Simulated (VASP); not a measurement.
# MgO (P-6m2) in VASP: notebook

Runs on MgO. Level: LDA. Tasks: single point.

Program: VASP 6.6.1. These are calculated values, not measurements. Logs are shortened: lines on timing, memory, paths and dates and some standing lists are left out, and cuts for length are marked.

## Step 1: The cell of the first run

The structure is hexagonal, space group P-6m2 (No. 187). The conventional cell has a = 2.850 Å, b = 2.850 Å, c = 2.720 Å, α = 90.00°, β = 90.00°, γ = 120.00°. Within 2.8 Å of Mg (site symmetry -6m2) lie 6 O at 2.13 Å and 2 Mg at 2.72 Å. Within 2.8 Å of O (site symmetry -6m2) lie 6 Mg at 2.13 Å and 2 O at 2.72 Å.

## Step 2: Single point, LDA (strain -0.030 along x and y, +0.015 along z)

INCAR

```
SYSTEM = MgO
  ALGO = Normal
  EDIFF = 1E-6
  ENCUT = 600
  GGA_COMPAT = .FALSE.
  ISIF = 2
  ISMEAR = 0
  LASPH = .TRUE.
  LCHARG = .FALSE.
  LREAL = .FALSE.
  LWAVE = .FALSE.
  NBANDS = 15
  NELM = 120
  PREC = Accurate
  SIGMA = 0.05
```

KPOINTS

```
k-points
0
G
  9 9 8
  0 0 0
```

POSCAR

```
MgO
1.0
    2.8498802763      0.0000000000      0.0000000000
   -1.4249401382      2.4680687170      0.0000000000
    0.0000000000      0.0000000000      2.7198752000
Mg O
1 1
Direct
    0.0000000000      0.0000000000      0.0000000000
    0.3333333333      0.6666666667      0.5000000000
```

Potentials or basis: VASP PAW LDA potentials, release 64 (Mg_sv, O).

The run is started by

```sh
$ cat potpaw_LDA.64/Mg_sv/POTCAR potpaw_LDA.64/O/POTCAR > POTCAR
$ mpirun -np 1 vasp_std > vasp.out
```

OUTCAR:

```text
SYSTEM = MgO
   EDIFF = 1E-6
   ENCUT = 600
   ISIF = 2
   ISMEAR = 0
   LASPH = .TRUE.
   LREAL = .FALSE.
   NELM = 120
   PREC = Accurate

 ion  position               nearest neighbor table
   1  0.000  0.000  0.000-
   2  0.333  0.667  0.500-

  LATTYP: Found a hexagonal cell.
 ALAT       =     2.8498802763
 C/A-ratio  =     0.9543822674

  Lattice vectors:

 A1 = (   2.8498802763,   0.0000000000,   0.0000000000)
 A2 = (  -1.4249401382,   2.4680687170,   0.0000000000)
 A3 = (   0.0000000000,   0.0000000000,   2.7198752000)

Analysis of symmetry for initial positions (statically):
=====================================================================
 Subroutine PRICEL returns:
 Original cell was already a primitive cell.

 Routine SETGRP: Setting up the symmetry group for a
 hexagonal supercell.

 Subroutine GETGRP returns: Found 12 space group operations
 (whereof 12 operations were pure point group operations)
 out of a pool of 24 trial point group operations.

The static configuration has the point symmetry D_3h.

Analysis of symmetry for dynamics (positions and initial velocities):
=====================================================================
 Subroutine PRICEL returns:
 Original cell was already a primitive cell.

 Routine SETGRP: Setting up the symmetry group for a
 hexagonal supercell.

 Subroutine GETGRP returns: Found 12 space group operations
 (whereof 12 operations were pure point group operations)
 out of a pool of 24 trial point group operations.

The dynamic configuration has the point symmetry D_3h.

 Subroutine INISYM returns: Found 12 space group operations
 (whereof 12 operations are pure point group operations),
 and found     1 'primitive' translations

----------------------------------------------------------------------------------------

                                     Primitive cell

  volume of cell :      19.1308

  direct lattice vectors                    reciprocal lattice vectors
     2.849880276  0.000000000  0.000000000     0.350891933  0.202587552  0.000000000
    -1.424940138  2.468068717  0.000000000     0.000000000  0.405175104  0.000000000
     0.000000000  0.000000000  2.719875200     0.000000000  0.000000000  0.367663928

  length of vectors
     2.849880276  2.849880276  2.719875200     0.405175104  0.405175104  0.367663928

  position of ions in fractional coordinates (direct lattice)
     0.000000000  0.000000000  0.000000000
     0.333333333  0.666666667  0.500000000

  ion indices of the primitive-cell ions
   primitive index   ion index
                 1           1
                 2           2

----------------------------------------------------------------------------------------

 KPOINTS: k-points

Automatic generation of k-mesh.
 Grid dimensions read from file:
 generate k-points for:    9    9    8

 Generating k-lattice:

  Cartesian coordinates                     Fractional coordinates (reciprocal lattice)
     0.038987993  0.022509728  0.000000000     0.111111111 -0.000000000  0.000000000
     0.000000000  0.045019456  0.000000000     0.000000000  0.111111111  0.000000000
     0.000000000  0.000000000  0.045957991     0.000000000  0.000000000  0.125000000

  Length of vectors
     0.045019456  0.045019456  0.045957991

  Shift w.r.t. Gamma in fractional coordinates (k-lattice)
     0.000000000  0.000000000  0.000000000

 Subroutine IBZKPT returns following result:
 ===========================================

 Found     60 irreducible k-points:

 Following reciprocal coordinates:
            Coordinates               Weight
  0.000000  0.000000  0.000000      1.000000
  0.111111  0.000000  0.000000      6.000000
  0.222222  0.000000  0.000000      6.000000
  0.333333  0.000000  0.000000      6.000000
  0.444444  0.000000  0.000000      6.000000
  0.111111  0.111111  0.000000      6.000000
[... 16 lines left out ...]
  0.333333  0.222222  0.125000     24.000000
  0.333333  0.333333  0.125000      4.000000
 [... further k-points ...]
   k-points           NKPTS =     60   k-points in BZ     NKDIM =     60   number of bands    NBANDS=     15
   number of dos      NEDOS =    301   number of ions     NIONS =      2
   total plane-waves  NPLWV =  13824
   dimension x,y,z NGX =    24 NGY =   24 NGZ =   24
   dimension x,y,z NGXF=    48 NGYF=   48 NGZF=   48
   ions per type =               1   1
   NGX,Y,Z   is equivalent  to a cutoff of  14.00, 14.00, 14.67 a.u.
   NGXF,Y,Z  is equivalent  to a cutoff of  28.00, 28.00, 29.34 a.u.
 SYSTEM =  MgO
   PREC   = accura    normal or accurate (medium, high low for compatibility)
   ISTART =      0    job   : 0-new  1-cont  2-samecut
   ICHARG =      2    charge: 1-file 2-atom 10-const
   ISPIN  =      1    spin polarized calculation?
   LNONCOLLINEAR =      F non collinear calculations
   LSORBIT =      F    spin-orbit coupling
   LASPH  =      T    aspherical Exc in radial PAW
   ENCUT  =  600.0 eV  44.10 Ry    6.64 a.u.   5.69  5.69  5.43*2*pi/ulx,y,z
   NELM   =    120;   NELMIN=  2; NELMDL= -5     # of ELM steps
   EDIFF  = 0.1E-05   stopping-criterion for ELM
   LREAL  =      F    real-space projection
   EDIFFG = 0.1E-04   stopping-criterion for IOM
   NSW    =      0    number of steps for IOM
   IBRION =     -1    ionic relax: 0-MD 1-quasi-New 2-CG
   NFREE  =      0    steps in history (QN), initial steepest desc. (CG)
   ISIF   =      2    stress and relaxation
   ISYM   =      2    0-nonsym 1-usesym 2-fastsym
   POTIM  = 0.5000    time-step for ionic-motion
   TEBEG  =    0.0;   TEEND  =   0.0 temperature during run
   PSTRESS=    0.0 pullay stress
   NELECT =      16.0000    total number of electrons
   NUPDOWN=      -1.0000    fix difference up-down
   EMIN   =  10.00;   EMAX   =-10.00  energy-range for DOS
   EFERMI =   0.00;   METHOD = LEGACY
   ISMEAR =     0;   SIGMA  =   0.05  broadening in eV -4-tet -1-fermi 0-gaus
   EFERMI_NEDOS =   21; number of points for ismear=-14 and -15
   IALGO  =     38    algorithm
   IMIX   =      4    mixing-type and parameters
     AMIX     =   0.40;   BMIX     =  1.00
     AMIX_MAG =   1.60;   BMIX_MAG =  1.00
  volume/ion in A,a.u.               =       9.57        64.55
  Fermi-wavevector in a.u.,A,eV,Ry     =   1.542424  2.914759 32.369252  2.379073
  Thomas-Fermi vector in A             =   2.648231
   LORBIT       =      0    0 simple, 1 ext, 2 COOP (PROOUT), +10 PAW based schemes
   GGA     = CA    functional components
   LHFCALC =     F    Hartree Fock is set to
   AEXX    =    0.0000 exact exchange contribution
   IVDW    =     0    specifies the selected vdW correction
   LEPSILON=     F    determine dielectric tensor
   LRPA    =     F    only Hartree local field effects (RPA)
 non-spin polarized calculation
 Gauss-broadening in eV      SIGMA  =   0.05
  energy-cutoff  :      600.00
  volume of cell :       19.13
 maximum number of plane-waves:       658
 NGX is ok and might be reduce to    24
   NGX = 11   NGY = 11   NGZ = 11

 number of electron      16.0000013 magnetization

 Free energy of the ion-electron system (eV)
  ---------------------------------------------------
  ext. energy  EPLUGINS =         0.00000000
  ---------------------------------------------------
  free energy    TOTEN  =       -12.49954045 eV

  energy without entropy =      -12.49954045  energy(sigma->0) =      -12.49954045

 E-fermi :   3.5542     XC(G=0): -11.7945

 val. band max:        3.1337197669   @ k =   0.0000   0.0000   0.5000
 cond. band min:       6.2439855991   @ k =   0.0000   0.0000   0.0000
 fundamental gap:      3.1102658322
 Fermi energy:         3.5542306802

 k-point     1 :       0.0000    0.0000    0.0000
  band No.  band energies     occupation
      1     -69.2336      2.00000
      2     -36.7146      2.00000
      3     -36.7146      2.00000
      4     -36.6403      2.00000
      5     -14.3003      2.00000
      6       2.2407      2.00000
      7       2.6895      2.00000
      8       2.6895      2.00000
      9       6.2440      0.00000
     10      14.6573      0.00000
     11      19.3916      0.00000
     12      19.3916      0.00000
     13      23.4590      0.00000
     14      23.6431      0.00000
     15      25.8726      0.00000

 k-point     2 :       0.1111    0.0000    0.0000
  band No.  band energies     occupation
      1     -69.2322      2.00000
      2     -36.7265      2.00000
      3     -36.7172      2.00000
      4     -36.6389      2.00000
      5     -14.1689      2.00000
      6       1.8476      2.00000
      7       2.2898      2.00000
      8       2.5893      2.00000
      9       6.9627      0.00000
     10      14.8820      0.00000
     11      17.9227      0.00000
     12      19.7064      0.00000
     13      23.2125      0.00000
     14      24.7826      0.00000
     15      26.1241      0.00000

 k-point     3 :       0.2222    0.0000    0.0000
  band No.  band energies     occupation
      1     -69.2288      2.00000
      2     -36.7567      2.00000
      3     -36.7240      2.00000
      4     -36.6352      2.00000
      5     -13.8169      2.00000
      6       0.3178      2.00000
      7       2.3469      2.00000
      8       2.4178      2.00000
      9       8.1963      0.00000
     10      14.7959      0.00000
     11      16.6811      0.00000
     12      20.4304      0.00000
     13      22.5428      0.00000
     14      24.2842      0.00000
     15      27.0401      0.00000
[... 343 lines left out ...]
 k-point    23 :       0.3333    0.2222    0.1250
  band No.  band energies     occupation
      1     -69.2200      2.00000
      2     -36.7976      2.00000
      3     -36.7595      2.00000
      4     -36.6417      2.00000
      5     -12.8342      2.00000
      6      -1.2017      2.00000
      7       0.5058      2.00000
      8       2.1096      2.00000
      9      10.9604      0.00000
     10      14.3318      0.00000
     11      16.0470      0.00000
     12      19.7799      0.00000
     13      20.8518      0.00000
     14      24.7624      0.00000
     15      27.3016      0.00000

 k-point    24 :       0.3333    0.3333    0.1250
  band No.  band energies     occupation
      1     -69.2193      2.00000
      2     -36.7862      2.00000
      3     -36.7779      2.00000
      4     -36.6409      2.00000
      5     -12.7525      2.00000
      6      -0.5777      2.00000
      7      -0.5260      2.00000
      8       2.1563      2.00000
      9      11.3177      0.00000
     10      15.1077      0.00000
     11      15.1184      0.00000
     12      20.2455      0.00000
     13      20.3695      0.00000
     14      25.3338      0.00000
     15      26.7537      0.00000

 [... further k-points ...]
[... 5 lines left out ...]
  --------------------------------------------------------------------------------------
  -------------------------------------------------------------------------------------
  Total        0.5053058      0.5053058     -2.4511425     -0.0000000     -0.0000000      0.0000000
  in kB       42.3186695     42.3186695   -205.2798381     -0.0000000     -0.0000000      0.0000000
  external PRESSURE =     -40.2141663 kB  Pullay stress =       0.0000000 kB

 VOLUME and BASIS-vectors are now :
 -----------------------------------------------------------------------------
  energy-cutoff  :      600.00
  volume of cell :       19.13
      direct lattice vectors                 reciprocal lattice vectors
     2.849880276  0.000000000  0.000000000     0.350891933  0.202587552  0.000000000
    -1.424940138  2.468068717  0.000000000     0.000000000  0.405175104  0.000000000
     0.000000000  0.000000000  2.719875200     0.000000000  0.000000000  0.367663928

 POSITION                                       TOTAL-FORCE (eV/Angst)
 -----------------------------------------------------------------------------------
      0.00000      0.00000      0.00000         0.000000     -0.000000      0.000000
     -0.00000      1.64538      1.35994         0.000000      0.000000      0.000000
 -----------------------------------------------------------------------------------
    total drift:                                0.000000     -0.000000     -0.000000

  FREE ENERGIE OF THE ION-ELECTRON SYSTEM (eV)
  ---------------------------------------------------
  free  energy   TOTEN  =       -12.4995404498 eV

  energy  without entropy=      -12.4995404498  energy(sigma->0) =      -12.49954045
```

It used 22 s of CPU time on 1 thread of AMD EPYC 7R13 Processor (Zen 3) (shared host).

What came out:

| Property | Result |
| --- | --- |
| Free energy | -12.4995 eV |
| Pressure | -4.0 GPa |
| Band gap on the k mesh | 3.11 eV, indirect (least direct gap 3.55 eV) |

Levels at points of the mesh, in eV from the valence-band top:
```csv
k point,band 4,band 5,band 6,band 7,band 8,band 9,band 10,band 11,band 12,band 13
"(0.00, 0.00, 0.00)",-39.77,-17.43,-0.89,-0.44,-0.44,3.11,11.52,16.26,16.26,20.33
"(0.00, 0.00, 0.50)",-39.84,-16.32,-5.84,0.00,0.00,8.78,8.87,17.71,17.71,19.07
```

Caveat: the cell differs from its parent crystal (strain -0.030 along x and y, +0.015 along z); the cutoff is under 1.25 times the usual one of these potentials, so pressure, stress and relaxed cells hold a basis-set (Pulay) error. A k mesh can miss the band edges.

## Step 3: Single point, LDA (strain +0.015 along x and y, +0.015 along z)

INCAR

```
SYSTEM = MgO
  PREC = Accurate
  ENCUT = 600
  EDIFF = 1E-6
  ISMEAR = 0
  SIGMA = 0.05
  LREAL = .FALSE.
  LASPH = .TRUE.
  NELM = 120
  ALGO = Normal
  ISIF = 2
  LWAVE = .FALSE.
  LCHARG = .FALSE.
  GGA = CA
  NBANDS = 15
  GGA_COMPAT = .FALSE.
```

KPOINTS

```
regular mesh
0
G
  9 9 8
  0 0 0
```

POSCAR

```
MgO
1.0
    2.9820912170      0.0000000000      0.0000000000
   -1.4910456085      2.5825667503      0.0000000000
    0.0000000000      0.0000000000      2.7198752000
Mg O
1 1
Direct
    0.0000000000      0.0000000000      0.0000000000
    0.3333333333      0.6666666667      0.5000000000
```

Potentials or basis: VASP PAW LDA potentials, release 64 (Mg_sv, O).

The run is started by

```sh
$ cat potpaw_LDA.64/Mg_sv/POTCAR potpaw_LDA.64/O/POTCAR > POTCAR
$ mpirun -np 1 vasp_std > vasp.out
```

Run time: 7.3 s. Hardware: 1 thread of Intel Xeon Platinum 8559C (Emerald Rapids), shared host; peak memory 0.13 GiB.

Results (log left out):

| Item | Value |
| --- | --- |
| Free energy | -12.4493 eV |
| Pressure | -14.2 GPa |
| Band gap on the k mesh | 2.65 eV, indirect (least direct gap 3.04 eV) |

Stress tensor (GPa, compression positive):
```
-13.37   0.00   0.00
  0.00 -13.37   0.00
  0.00   0.00 -15.83
```

Levels at points of the mesh, in eV from the valence-band top:
| k point | band 5 | band 6 | band 7 | band 8 | band 9 | band 10 | band 11 | band 12 |
| --- | --- | --- | --- | --- | --- | --- | --- | --- |
| (0.00, 0.00, 0.00) | -16.92 | -0.57 | -0.57 | -0.39 | 2.65 | 11.49 | 14.94 | 14.94 |
| (0.00, 0.00, 0.50) | -15.87 | -5.20 | -0.08 | -0.08 | 7.78 | 8.53 | 16.98 | 16.98 |

Caveat: the cell differs from its parent crystal (strain +0.015 along x and y, +0.015 along z); the cutoff is under 1.25 times the usual one of these potentials, so pressure, stress and relaxed cells hold a basis-set (Pulay) error. A k mesh can miss the band edges.

## Step 4: Single point, LDA (strain +0.015 along x and y, +0.030 along z)

INCAR

```
SYSTEM = MgO
ALGO = Normal
EDIFF = 1E-6
ENCUT = 600
GGA = CA
GGA_COMPAT = .False.
ISIF = 2
ISMEAR = 0
LASPH = .True.
LCHARG = .False.
LREAL = .False.
LWAVE = .False.
NBANDS = 15
NELM = 120
PREC = Accurate
SIGMA = 0.05
```

KPOINTS

```
k-points
0
Gamma
  9 9 8
  0 0 0
```

Edit POSCAR of step 3 so:

```diff
@@ -4,3 +4,3 @@
    -1.4910456085      2.5825667503      0.0000000000
-    0.0000000000      0.0000000000      2.7198752000
+    0.0000000000      0.0000000000      2.7600704000
 Mg O
```

The run is started by

```sh
$ cat potpaw_LDA.64/Mg_sv/POTCAR potpaw_LDA.64/O/POTCAR > POTCAR
$ mpirun -np 1 vasp_std > vasp.out
```

It took 7.1 s on 1 thread of Intel Xeon Platinum 8559C (Emerald Rapids), shared host; peak memory 0.13 GiB.

Results (log left out):

| Item | Value |
| --- | --- |
| Free energy | -12.4139 eV |
| Pressure | -15.9 GPa |
| Band gap on the k mesh | 2.55 eV, indirect (least direct gap 3.00 eV) |

Stress tensor (GPa, compression positive):
```
-12.59   0.00   0.00
  0.00 -12.59   0.00
  0.00   0.00 -22.37
```

Levels at points of the mesh, in eV from the valence-band top:
```csv
k point,band 4,band 5,band 6,band 7,band 8,band 9,band 10,band 11,band 12,band 13
"(0.00, 0.00, 0.00)",-39.95,-16.80,-0.48,-0.45,-0.45,2.55,11.40,15.05,15.05,19.18
"(0.00, 0.00, 0.50)",-40.00,-15.82,-5.14,0.00,0.00,7.78,8.35,16.95,16.95,18.02
```

Caveat: the cell differs from its parent crystal (strain +0.015 along x and y, +0.030 along z); the cutoff is under 1.25 times the usual one of these potentials, so pressure, stress and relaxed cells hold a basis-set (Pulay) error.

## Step 5: Summary

```csv
cell,gap on the mesh (eV),pressure (GPa)
"a = 2.850, b = 2.850, c = 2.720 Å, angles 90.0, 90.0, 120.0°, 2 atoms",3.11,-4.0
"a = 2.982, b = 2.982, c = 2.720 Å, angles 90.0, 90.0, 120.0°, 2 atoms",2.65,-14.2
"a = 2.982, b = 2.982, c = 2.760 Å, angles 90.0, 90.0, 120.0°, 2 atoms",2.55,-15.9
```

Alike in all rows: task single point; level LDA; potentials or basis VASP PAW LDA potentials, release 64 (Mg_sv, O); no spin polarisation; k mesh 9 × 9 × 8; cutoff (eV) 600; smearing gaussian 0.05 eV.

Caveats: the cutoff is under 1.25 times the usual one of these potentials, so pressure, stress and relaxed cells hold a basis-set (Pulay) error.

Absolute energies hang on the potentials; compare differences alone.

A closer look at the VASP input:

A setting needs another look in the VASP runs behind these results. With these potentials the plane-wave cutoff is too low for an accurate stress. An incomplete basis shows most in the stress, where it acts as a false pressure (Pulay stress), and so also in a relaxed cell. The usual choice for stresses is about 1.3 times the largest ENMAX.

The runs in the next table were repeated with the change shown and all else as before.

| run | change | quantity | first run | second run |
| --- | --- | --- | --- | --- |
| MgO, LDA, 9×9×8 mesh, Mg_sv, input cell of 9.57 Å³ per atom | ENCUT 600 → 650 | pressure (GPa) | -4.02 | -4.37 |
| MgO, LDA, 9×9×8 mesh, Mg_sv, input cell of 10.47 Å³ per atom | ENCUT 600 → 650 | pressure (GPa) | -14.19 | -14.51 |
| MgO, LDA, 9×9×8 mesh, Mg_sv, input cell of 10.63 Å³ per atom | ENCUT 600 → 650 | pressure (GPa) | -15.85 | -16.17 |

As far as this setting goes, the second runs' values are the better ones. The other settings and the input cells are as before, and weren't tested. What the text above works out from the first values needs another look.

All runs used VASP 6.6.1, the later ones in a build with local bug fixes that don't change this comparison. The second runs took 6.6 s to 16 s each on one core of an Intel Xeon, on a shared host.
